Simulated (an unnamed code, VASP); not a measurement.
# Cross-check of SiS2 between VASP and the unnamed code, part 2 of 2

One calculation is typed for both programs; each brings its own data sets. How far apart do they land? Of the first pair: The structure shown is the start of the unnamed-code relaxation below; VASP solves that cell, so the two are compared at the walk's first step.

VASP 6.6.1 and the unnamed code.

So far: Set-up; the unnamed code: relaxation, PBE; VASP: single point, PBE, start cell, pair 1.

## (3) VASP: single point, PBE, start cell, pair 1 (continued)

Level of this step: PBE; plane waves and PAW (S, Si) (VASP).

Numbers of over 12 decimals in the logs are rounded to 6 here.

OUTCAR, selected parts (step 3):

```text
ion  position               nearest neighbor table
   1  0.000  0.000  0.368-   3 2.18   3 2.18
   2  0.500  0.500  0.274-   3 2.18   3 2.18
   3  0.000  0.500  0.321-   2 2.18   1 2.18   2 2.18   1 2.18

  LATTYP: Found a simple tetragonal cell.
 ALAT       =     3.4017510000
 C/A-ratio  =     8.6079195685

 Subroutine GETGRP returns: Found  8 space group operations
 (whereof  4 operations were pure point group operations)

The static configuration has the point symmetry C_2v.
 The point group associated with its full space group is D_2d.

 Found     15 irreducible k-points:

   k-points           NKPTS =     15   k-points in BZ     NKDIM =     15   number of bands    NBANDS=     14

   dimension x,y,z NGX =    24 NGY =   24 NGZ =  192
   dimension x,y,z NGXF=    48 NGYF=   48 NGZF=  384

   ENCUT  =  400.0 eV  29.40 Ry    5.42 a.u.   5.55  5.55 47.75*2*pi/ulx,y,z

   NELECT =      16.0000    total number of electrons

 k-points in reciprocal lattice and weights: Automatic mesh
   0.00000000  0.00000000  0.00000000       0.016
   0.12500000  0.00000000  0.00000000       0.062
   0.25000000  0.00000000  0.00000000       0.062
   0.37500000  0.00000000  0.00000000       0.062
   0.50000000  0.00000000  0.00000000       0.031
   0.12500000  0.12500000  0.00000000       0.062
   0.25000000  0.12500000  0.00000000       0.125
   0.37500000  0.12500000  0.00000000       0.125
   0.50000000  0.12500000  0.00000000       0.062
[...]
0.50000000  0.37500000  0.00000000       0.062
   0.50000000  0.50000000  0.00000000       0.016

 dipolmoment           0.000000      0.000000      0.000004 electrons x Angstroem

 average (electrostatic) potential at core
       1 -94.9783       2 -94.9784       3 -94.1316

 E-fermi :  -2.8892

 k-point     1 :       0.0000    0.0000    0.0000
  band No.  band energies     occupation
    ...
      4      -7.1084      2.00000
      5      -7.1084      2.00000
      6      -6.1563      2.00000
      7      -4.2992      2.00000
      8      -4.2991      2.00000
      9      -2.0487      0.00000
     10      -1.6246      0.00000
     11       1.0781      0.00000
     12       1.4605      0.00000
     13       1.8360      0.00000
    ...

 k-point     2 :       0.1250    0.0000    0.0000
  band No.  band energies     occupation
    ...
      4      -7.8491      2.00000
      5      -7.0410      2.00000
      6      -6.1467      2.00000
      7      -4.7748      2.00000
      8      -4.2326      2.00000
      9      -1.7785      0.00000
     10      -0.6920      0.00000
     11       1.2782      0.00000
     12       1.4102      0.00000
     13       2.0459      0.00000
    ...

 k-point     3 :       0.2500    0.0000    0.0000
  band No.  band energies     occupation
    ...
      4      -8.4027      2.00000
      5      -6.8692      2.00000
      6      -6.5505      2.00000
      7      -5.3683      2.00000
      8      -4.0606      2.00000
      9      -1.5418      0.00000
     10       0.3560      0.00000
     11       1.3580      0.00000
     12       1.8351      0.00000
     13       2.3217      0.00000
    ...

  Total       -0.6843943     -0.6843943     -0.9960928      0.0000000      0.0000000      0.0000000
  in kB       -3.2360202     -3.2360202     -4.7098233      0.0000000      0.0000000      0.0000000
  external PRESSURE =      -3.7272879 kB  Pullay stress =       0.0000000 kB

  energy-cutoff  :      400.00
  volume of cell :      338.85
      direct lattice vectors                 reciprocal lattice vectors
     3.401751000  0.000000000  0.000000000     0.293966254  0.000000000  0.000000000
     0.000000000  3.401751000  0.000000000     0.000000000  0.293966254  0.000000000
     0.000000000  0.000000000 29.281999000     0.000000000  0.000000000  0.034150674

 POSITION                                       TOTAL-FORCE (eV/Angst)
 -----------------------------------------------------------------------------------
      0.00000      0.00000     10.77549         0.000000      0.000000     -0.356517
      1.70087      1.70087      8.03449         0.000000      0.000000      0.356517
      0.00000      1.70087      9.40499         0.000000      0.000000      0.000000
 -----------------------------------------------------------------------------------
    total drift:                                0.000264      0.000296     -0.000120

  FREE ENERGIE OF THE ION-ELECTRON SYSTEM (eV)
  ---------------------------------------------------
  free  energy   TOTEN  =       -15.4108503753 eV

  energy  without entropy=      -15.4108503724  energy(sigma->0) =      -15.41085037

 vacuum level on the upper side and lower side of the slab         1.826         1.826

 total charge
# of ion       s       p       d       tot
------------------------------------------
    1        1.347   2.391   0.000   3.738
    2        1.347   2.391   0.000   3.738
    3        0.705   0.820   0.000   1.525
--------------------------------------------------
tot          3.399   5.602   0.000   9.001

[... 3 further parts left out ...]
```

The gap is read on the k-mesh alone, so it is an upper bound where the band edges lie off the mesh.

## (4) Comparison

Known differences besides the potentials themselves: the unnamed code cuts the interaction across the vacuum, VASP repeats the sheet with a dipole correction (LDIPOL); the cutoff is 420 eV in the unnamed code and 400 eV in VASP. Total energies have different zeros and are not compared.

Forces (eV/Å; atoms numbered as in POSCAR):

| atom | unnamed code x, y, z | VASP x, y, z |
| --- | --- | --- |
| S1 | 0.000, 0.000, -0.323 | 0.000, 0.000, -0.357 |
| S2 | 0.000, 0.000, 0.323 | 0.000, 0.000, 0.357 |
| Si3 | 0.000, 0.000, 0.000 | 0.000, 0.000, 0.000 |

The forces differ by 16 meV/Å r.m.s., which is 9.3 % of the r.m.s. force of 0.168 eV/Å (both taken over all components). Where the cell holds vacuum, a pressure given here is an average over it and none of the material.

## (5) the unnamed code: relaxation, PBE

This run makes the geometry at which the two programs are then compared.

The structure compared here is the end of the unnamed-code relaxation.

This is the run of step 2 again, met here at its other cell.

## (6) VASP: single point, PBE, relaxed cell, pair 2

The same cell, functional, mesh and smearing now go to VASP, with its own data sets.

File INCAR:

```
SYSTEM = SiS2
PREC = Accurate
ENCUT = 400
EDIFF = 1E-06
NELM = 120
ISMEAR = -1
SIGMA = 0.05
LREAL = .FALSE.
ALGO = Normal
GGA = PE
NBANDS = 14
LORBIT = 11
LWAVE = .FALSE.
LCHARG = .FALSE.
ISIF = 2
LDIPOL = .TRUE.
IDIPOL = 3
DIPOL = 0.5 0.5 0.321
LVHAR = .TRUE.
LASPH = .TRUE.
GGA_COMPAT = .FALSE.
EFERMI = MIDGAP
NELMDL = -8
KPAR = 2
```

File POSCAR:

```
SiS2
1.0
    3.3840845497      0.0000000000      0.0000000000
    0.0000000000      3.3840845497      0.0000000000
    0.0000000000      0.0000000000     29.2819991728
S Si
2 1
Direct
    0.0000000000      0.0000000000      0.3674000449
    0.5000000000      0.5000000000      0.2749731560
    0.0000000000      0.5000000000      0.3211866005
```

File KPOINTS:

```
Automatic mesh
0
Gamma
8 8 1
0 0 0
```

PAW data sets: S and Si (PBE family, release 64).

The run is started by

```console
mpirun -np 2 vasp_std
```

Output:

```text
[... set-up lines as in an earlier step ...]
 entering main loop
       N       E                     dE             d eps       ncg     rms          rms(c)
DAV:   1     0.116230509606E+03    0.11623E+03   -0.40396E+03   420   0.617E+02
DAV:   2     0.612779158565E+00   -0.11562E+03   -0.10622E+03   744   0.133E+02
DAV:   3    -0.153415897689E+02   -0.15954E+02   -0.15768E+02   546   0.634E+01
DAV:   4    -0.158468589822E+02   -0.50527E+00   -0.50391E+00   588   0.136E+01
[...]
DAV:  23    -0.154215216217E+02   -0.55082E-05   -0.29570E-07   410   0.264E-03    0.304E-03
DAV:  24    -0.154215247024E+02   -0.30807E-05   -0.96410E-08   426   0.192E-03    0.860E-04
DAV:  25    -0.154215251487E+02   -0.44629E-06   -0.25501E-08   444   0.803E-04
   1 F= -.15421525E+02 E0= -.15421525E+02  d E =-.327638E-08
```

Parts of OUTCAR (step 6):

```text
  Total       -0.0809873     -0.0809873     -0.1119832      0.0000000      0.0000000      0.0000000
  in kB       -0.3869408     -0.3869408     -0.5350328      0.0000000      0.0000000      0.0000000
  external PRESSURE =      -0.4363048 kB  Pullay stress =       0.0000000 kB

 POSITION                                       TOTAL-FORCE (eV/Angst)
 -----------------------------------------------------------------------------------
      0.00000      0.00000     10.75821         0.000000      0.000000     -0.034344
      1.69204      1.69204      8.05176         0.000000      0.000000      0.034344
      0.00000      1.69204      9.40499         0.000000      0.000000      0.000000
 -----------------------------------------------------------------------------------
    total drift:                                0.000000     -0.000000      0.000079

  FREE ENERGIE OF THE ION-ELECTRON SYSTEM (eV)
  ---------------------------------------------------
  free  energy   TOTEN  =       -15.4215251487 eV

  energy  without entropy=      -15.4215251455  energy(sigma->0) =      -15.42152515

[... 1 part as in an earlier step ...]

[... 2 further parts left out ...]
[key lines of the parts left out:]
E-fermi :  -2.8769
```

## (7) Comparison

Both answers:

| quantity | unnamed code | VASP | difference |
| --- | --- | --- | --- |
| gap on the k mesh (eV) | 1.694 | 1.718 | -0.024 |

The largest component of a force difference here is 35 meV/Å. A gap on the mesh is an upper bound, since the band edges may lie between its points. Where the cell holds vacuum, a pressure given here is an average over it and none of the material.

## (8) Results

| Item | Value |
| --- | --- |
| r.m.s. force difference (single point, PBE, start cell, pair 1) | 16 meV/Å |
| r.m.s. force difference (single point, PBE, relaxed cell, pair 2) | 16 meV/Å |

In words: The r.m.s. force difference is 16 meV/Å (single point, PBE, relaxed cell, pair 2), beyond the 12 meV/Å picked in this series as the mark of a large difference. What causes the difference of the single point, PBE, start cell, pair 1 pair stays open here. What causes the difference of the single point, PBE, relaxed cell, pair 2 pair stays open here. 1 further pair of this series is not shown here. Such differences can come from data sets, numerical settings and the points named under the comparisons, not from the functional's error against experiment.

[Lines on the potential files, build, host, timing and source positions are cut from VASP's logs without a mark.]

[Logs are printed without paths, hosts, clocks, repeated set-up lines and the standing remarks that a program may print on its own settings, such as how far it seeks lower states.]

[Hosts, paths, dates, database ids (printed as entryN), source tags and the programs' standing remarks are cut or masked in the printed files.]

[VASP runs that did not converge can be left out without a line of their own.]
